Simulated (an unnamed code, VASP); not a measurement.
# WO3 in two plane-wave programs, part 2 of 3

Wanted: the spread between two codes on one cell, functional and k mesh. The cell is taken from a series of runs on this material, whose earlier steps may have relaxed, scaled, displaced or heated it; both programs get it as it stands.

VASP 6.6.1 and the unnamed code.

So far: The starting structure; VASP: zone-centre phonons, PBEsol.

### Step 2. VASP: zone-centre phonons, PBEsol (continued)

Level of this step: PBEsol, no spin polarisation; plane waves and PAW (W, O) (VASP).

From OUTCAR (step 2):

```text
ion  position               nearest neighbor table
   1  0.000  0.000  0.000-   2 1.90   3 1.90   4 1.90   2 1.90   3 1.90   4 1.90
   2  0.000  0.000  0.500-   1 1.90   1 1.90
   3  0.000  0.500  0.000-   1 1.90   1 1.90
   4  0.500  0.000  0.000-   1 1.90   1 1.90

  LATTYP: Found a simple cubic cell.
 ALAT       =     3.7993386601

 Subroutine GETGRP returns: Found 48 space group operations
 (whereof 48 operations were pure point group operations)

The static configuration has the point symmetry O_h .

 Found     56 irreducible k-points:

   k-points           NKPTS =     56   k-points in BZ     NKDIM =     56   number of bands    NBANDS=     18

   dimension x,y,z NGX =    30 NGY =   30 NGZ =   30
   dimension x,y,z NGXF=    60 NGYF=   60 NGZF=   60

   ENCUT  =  600.0 eV  44.10 Ry    6.64 a.u.   7.59  7.59  7.59*2*pi/ulx,y,z

   NELECT =      24.0000    total number of electrons

 k-points in reciprocal lattice and weights: Automatic mesh
   0.00000000  0.00000000  0.00000000       0.001
   0.10000000  0.00000000  0.00000000       0.006
   0.20000000  0.00000000  0.00000000       0.006
   0.30000000  0.00000000  0.00000000       0.006
   0.40000000  0.00000000  0.00000000       0.006
   0.50000000  0.00000000  0.00000000       0.003
   0.10000000  0.10000000  0.00000000       0.012
   0.20000000  0.10000000  0.00000000       0.024
   0.30000000  0.10000000  0.00000000       0.024
[...]
0.50000000  0.50000000  0.40000000       0.006
   0.50000000  0.50000000  0.50000000       0.001

 average (electrostatic) potential at core
       1 -45.8437       2 -73.7016       3 -73.7016       4 -73.7016

[...]
3.799338660  0.000000000  0.000000000     0.263203702  0.000000000  0.000000000
     0.000000000  3.799338660  0.000000000     0.000000000  0.263203702  0.000000000
     0.000000000  0.000000000  3.799338660     0.000000000  0.000000000  0.263203702

 POSITION                                       TOTAL-FORCE (eV/Angst)
 -----------------------------------------------------------------------------------
      0.00000      0.00000      0.00000         0.000000      0.000000      0.000000
      0.00000      0.00000      1.89967         0.000000      0.000000      0.000000
      0.00000      1.89967      0.00000         0.000000      0.000000      0.000000
      1.89967      0.00000      0.00000         0.000000      0.000000      0.000000
 -----------------------------------------------------------------------------------
    total drift:                                0.000000      0.000000      0.000000

 MACROSCOPIC STATIC DIELECTRIC TENSOR (including local field effects in DFT)
 ------------------------------------------------------
          10.339810     0.000000     0.000000
          -0.000000    10.339810     0.000000
          -0.000000    -0.000000    10.339810
 ------------------------------------------------------

 PIEZOELECTRIC TENSOR (including local field effects)  for field in x, y, z        (C/m^2)
          XX          YY          ZZ          XY          YZ          ZX
  --------------------------------------------------------------------------------
  x     0.00000     0.00000     0.00000     0.00000     0.00000     0.00000
  y     0.00000     0.00000     0.00000     0.00000     0.00000     0.00000
  z     0.00000     0.00000     0.00000     0.00000     0.00000     0.00000

 BORN EFFECTIVE CHARGES (including local field effects) (in |e|, cummulative output)
 ---------------------------------------------------------------------------------
 ion    1
    1    13.91962    -0.00000    -0.00000
    2     0.00000    13.91962    -0.00000
    3    -0.00000    -0.00000    13.91962
 ion    2
    1    -1.86387     0.00000     0.00000
    2     0.00000    -1.86387    -0.00000
    3    -0.00000    -0.00000   -10.19188
 ion    3
    1    -1.86387    -0.00000     0.00000
    2    -0.00000   -10.19188    -0.00000
    3     0.00000     0.00000    -1.86387
 ion    4
    1   -10.19188     0.00000     0.00000
    2    -0.00000    -1.86387    -0.00000
    3     0.00000     0.00000    -1.86387

 Eigenvectors and eigenvalues of the dynamical matrix
 ----------------------------------------------------

   1 f  =   17.719167 THz   111.332812 2PiTHz  591.047801 cm-1    73.280555 meV
             X         Y         Z           dx          dy          dz
      0.000000  0.000000  0.000000    -0.009593   -0.001128   -0.000000
      0.000000  0.000000  1.899669     0.416126    0.048909    0.000000
      0.000000  1.899669  0.000000     0.416126   -0.094025   -0.000000
      1.899669  0.000000  0.000000    -0.799975    0.048909   -0.000000

   2 f  =   17.719167 THz   111.332812 2PiTHz  591.047801 cm-1    73.280555 meV
             X         Y         Z           dx          dy          dz
      0.000000  0.000000  0.000000     0.000000    0.000000    0.009659
      0.000000  0.000000  1.899669    -0.000000    0.000000    0.805482
      0.000000  1.899669  0.000000    -0.000000   -0.000000   -0.418990
      1.899669  0.000000  0.000000     0.000000    0.000000   -0.418990

   3 f  =   17.719167 THz   111.332812 2PiTHz  591.047801 cm-1    73.280555 meV
             X         Y         Z           dx          dy          dz
      0.000000  0.000000  0.000000     0.001128   -0.009593   -0.000000
      0.000000  0.000000  1.899669    -0.048909    0.416126   -0.000000
      0.000000  1.899669  0.000000    -0.048909   -0.799975    0.000000
      1.899669  0.000000  0.000000     0.094025    0.416126    0.000000

   4 f  =    6.719217 THz    42.218086 2PiTHz  224.128956 cm-1    27.788436 meV
             X         Y         Z           dx          dy          dz
      0.000000  0.000000  0.000000    -0.000000   -0.000000    0.000000
      0.000000  0.000000  1.899669    -0.705630    0.045682   -0.000000
      0.000000  1.899669  0.000000     0.705630   -0.000000    0.000258
      1.899669  0.000000  0.000000    -0.000000   -0.045682   -0.000258

   5 f  =    6.719217 THz    42.218086 2PiTHz  224.128956 cm-1    27.788436 meV
             X         Y         Z           dx          dy          dz
      0.000000  0.000000  0.000000    -0.000000    0.000000    0.000000
      0.000000  0.000000  1.899669     0.045464    0.702635   -0.000000
      0.000000  1.899669  0.000000    -0.045464   -0.000000   -0.065097
      1.899669  0.000000  0.000000     0.000000   -0.702635    0.065097

   6 f  =    6.719217 THz    42.218086 2PiTHz  224.128956 cm-1    27.788436 meV
             X         Y         Z           dx          dy          dz
      0.000000  0.000000  0.000000     0.000000    0.000000   -0.000000
      0.000000  0.000000  1.899669    -0.004462   -0.064944   -0.000000
      0.000000  1.899669  0.000000     0.004462    0.000000   -0.704104
      1.899669  0.000000  0.000000     0.000000    0.064944    0.704104

   7 f  =    0.005910 THz     0.037133 2PiTHz    0.197131 cm-1     0.024441 meV
             X         Y         Z           dx          dy          dz
      0.000000  0.000000  0.000000    -0.056668    0.023002    0.888035
      0.000000  0.000000  1.899669    -0.016750    0.006799    0.262432
      0.000000  1.899669  0.000000    -0.016750    0.006797    0.262491
      1.899669  0.000000  0.000000    -0.016747    0.006799    0.262491

   8 f  =    0.005910 THz     0.037133 2PiTHz    0.197131 cm-1     0.024441 meV
             X         Y         Z           dx          dy          dz
      0.000000  0.000000  0.000000     0.458879   -0.761167    0.048998
      0.000000  0.000000  1.899669     0.135638   -0.224990    0.014480
      0.000000  1.899669  0.000000     0.135638   -0.224940    0.014483
      1.899669  0.000000  0.000000     0.135608   -0.224990    0.014483

   9 f  =    0.005910 THz     0.037133 2PiTHz    0.197131 cm-1     0.024441 meV
             X         Y         Z           dx          dy          dz
      0.000000  0.000000  0.000000    -0.760635   -0.460914   -0.036600
      0.000000  0.000000  1.899669    -0.224833   -0.136240   -0.010816
      0.000000  1.899669  0.000000    -0.224833   -0.136209   -0.010818
      1.899669  0.000000  0.000000    -0.224783   -0.136240   -0.010818

  10 f/i=    7.845259 THz    49.293216 2PiTHz  261.689669 cm-1    32.445369 meV
             X         Y         Z           dx          dy          dz
      0.000000  0.000000  0.000000    -0.006793    0.026122   -0.454787
      0.000000  0.000000  1.899669     0.007533   -0.028966    0.530106
      0.000000  1.899669  0.000000     0.007533   -0.030448    0.504305
      1.899669  0.000000  0.000000     0.007918   -0.028966    0.504305

  11 f/i=    7.845259 THz    49.293216 2PiTHz  261.689669 cm-1    32.445369 meV
             X         Y         Z           dx          dy          dz
      0.000000  0.000000  0.000000     0.114147   -0.440230   -0.026991
      0.000000  0.000000  1.899669    -0.126575    0.488162    0.031461
      0.000000  1.899669  0.000000    -0.126575    0.513137    0.029930
      1.899669  0.000000  0.000000    -0.133051    0.488162    0.029930

  12 f/i=    7.845259 THz    49.293216 2PiTHz  261.689669 cm-1    32.445369 meV
             X         Y         Z           dx          dy          dz
      0.000000  0.000000  0.000000     0.441004    0.114349   -0.000019
      0.000000  0.000000  1.899669    -0.489020   -0.126799    0.000023
      0.000000  1.899669  0.000000    -0.489020   -0.133286    0.000021
      1.899669  0.000000  0.000000    -0.514039   -0.126799    0.000021

 MACROSCOPIC STATIC DIELECTRIC TENSOR IONIC CONTRIBUTION
 ------------------------------------------------------
           6.468866     0.000000     0.000000
           0.000000     6.468866     0.000000
           0.000000     0.000000     6.468866
 ------------------------------------------------------

 ELASTIC MODULI CONTR FROM IONIC RELAXATION (kBar)
 Direction    XX          YY          ZZ          XY          YZ          ZX
 --------------------------------------------------------------------------------
 XX           0.0000      0.0000      0.0000      0.0000      0.0000      0.0000
 YY           0.0000      0.0000      0.0000      0.0000      0.0000      0.0000
 ZZ           0.0000      0.0000      0.0000      0.0000      0.0000      0.0000
 XY           0.0000      0.0000      0.0000      0.0000      0.0000      0.0000
 YZ           0.0000      0.0000      0.0000      0.0000      0.0000      0.0000
 ZX           0.0000      0.0000      0.0000      0.0000      0.0000      0.0000
 --------------------------------------------------------------------------------

 PIEZOELECTRIC TENSOR IONIC CONTR  for field in x, y, z        (C/m^2)
          XX          YY          ZZ          XY          YZ          ZX
  --------------------------------------------------------------------------------
  x     0.00000     0.00000     0.00000     0.00000     0.00000     0.00000
  y     0.00000     0.00000     0.00000     0.00000     0.00000     0.00000
  z     0.00000     0.00000     0.00000     0.00000     0.00000     0.00000
```

With imaginary modes the cell is no minimum, so the ionic parts of its dielectric, piezoelectric and elastic tensors have no meaning.

### Going back: too coarse a k mesh for the dielectric tensor

The dielectric tensor of VASP's phonon run of WO3 at PBEsol comes from a 10×10×10 mesh. It converges far more slowly with the k mesh than the energy does, because the transitions with the least energy weigh most and often lie in a small part of the zone. VASP doesn't warn of that, so only denser meshes can show it.

The rerun has a denser mesh (without the modes, to save time). Changes to INCAR:

```diff
-IBRION = 8
-KPAR = 2
+KPAR = 8
```

KPOINTS:

```
Automatic mesh
0
Gamma
20 20 20
0 0 0
```

KPAR shares the k points among the ranks. The runs side by side:

| run | k mesh | ε∞ xx | Born charge xx of the first W (e) | Born charge xx of the first O (e) | Born charge zz of the first O (e) |
| --- | --- | --- | --- | --- | --- |
| first run | 10×10×10 | 10.340 | 13.920 | -1.864 | -10.192 |
| the same again | 10×10×10 | 10.340 | 13.920 | -1.864 | -10.192 |
| test | 15×15×15 | 10.005 | 13.755 | -1.833 | -10.090 |
| rerun | 20×20×20 | 9.974 | 13.744 | -1.831 | -10.083 |

The last step of the series changes these results by at most 0.031 in ε∞ and 0.012 e, which is about how well the rerun is converged in this setting. The first run was on 2 MPI ranks of Intel Xeon 6975P-C (Granite Rapids), shared host. The new runs used another build of VASP 6.6.1, on 8 MPI ranks of AMD EPYC (Zen 3) in a virtual machine, shared host.

ε∞ xx goes from 10.340 to 9.974 (-3.5 %). The new values replace the first ones. Whatever else rests on the first run is still printed as it gave it, and may be off too.

(Continued in part 3 of 3.)

[Lines on the potential files, build, host, timing and source positions are cut from VASP's logs without a mark.]

[Logs are printed without paths, hosts, clocks, repeated set-up lines and the standing remarks that a program may print on its own settings, such as how far it seeks lower states.]

[Hosts, paths, dates, database ids (printed as entryN), source tags and the programs' standing remarks are cut or masked in the printed files.]

[VASP runs that did not converge can be left out without a line of their own.]
